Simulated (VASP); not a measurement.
The system is BAs.

```
B As
1.0
     0.00000    2.39187    2.39187
     2.39187    0.00000    2.39187
     2.39187    2.39187    0.00000
B As
1 1
Direct
  0.00000 0.00000 0.00000
  0.25000 0.25000 0.25000
```

Base run:

| Property | Result |
| --- | --- |
| Program | VASP 6.6.1 |
| Functional | PBE |
| Potentials or basis | VASP PAW PBE potentials, release 64 (B, As) |
| Cutoff | 520 eV |
| k mesh | 8 × 8 × 8 |
| Occupations | gaussian, width 0.01 eV |
| Spin | no spin polarisation |

Its results: band gap on the k mesh 1.19 eV, indirect (least direct gap 3.27 eV); electronic dielectric tensor (diagonal) 10.20.

Q: The run is repeated on the same cell with these changes: functional from PBE to r2SCAN. What comes out?

A: Band gap on the k mesh 1.39 eV, indirect (least direct gap 3.44 eV); electronic dielectric tensor (diagonal) 9.20.

r2SCAN gives the wider gap, since meta-GGAs in the generalised Kohn-Sham scheme recover part of the derivative discontinuity.

A k mesh can miss the band edges.

Timing: of two timed runs behind this (inputs of 2 atoms), the shorter took 55 s of wall time and the longer 15 min, on one MPI rank of Intel Xeon 6975P-C (Granite Rapids). Launch command: `mpirun -np 1 vasp_std > vasp.out`. The hosts were shared, so the times are rough.

Follow-up:

The output of one of the VASP runs behind these results (BAs, r2SCAN, 8×8×8 mesh) holds a warning:

```
One or more components of EFIELD_PEAD are too large for comfort. In
all probability, you are too near to the onset of Zener tunneling.
Possible SOLUTIONS:
) Choose a smaller electric field.
) Use a less dense grid of k-points.
```

The finite field is too strong for this gap and k mesh. Near the onset of Zener tunnelling the polarised state is no longer stable, and the response needn't be linear. A weaker field also needs a tight EDIFF, as the signal shrinks with it.

So the calculation was run again with this line in the INCAR, all else as before:

```
EFIELD_PEAD = 0.002 0.002 0.002
```

The warning no longer appears.

|  | first run | second run |
| --- | --- | --- |
| electronic dielectric constant, mean of the diagonal | 9.20 | 9.18 |

Here the values hardly move, which could only be known by checking.

Both runs used VASP 6.6.1, the later one in a build with local bug fixes. The second took 7.4 min on one core of an Intel Xeon 6975P-C, on a shared host.
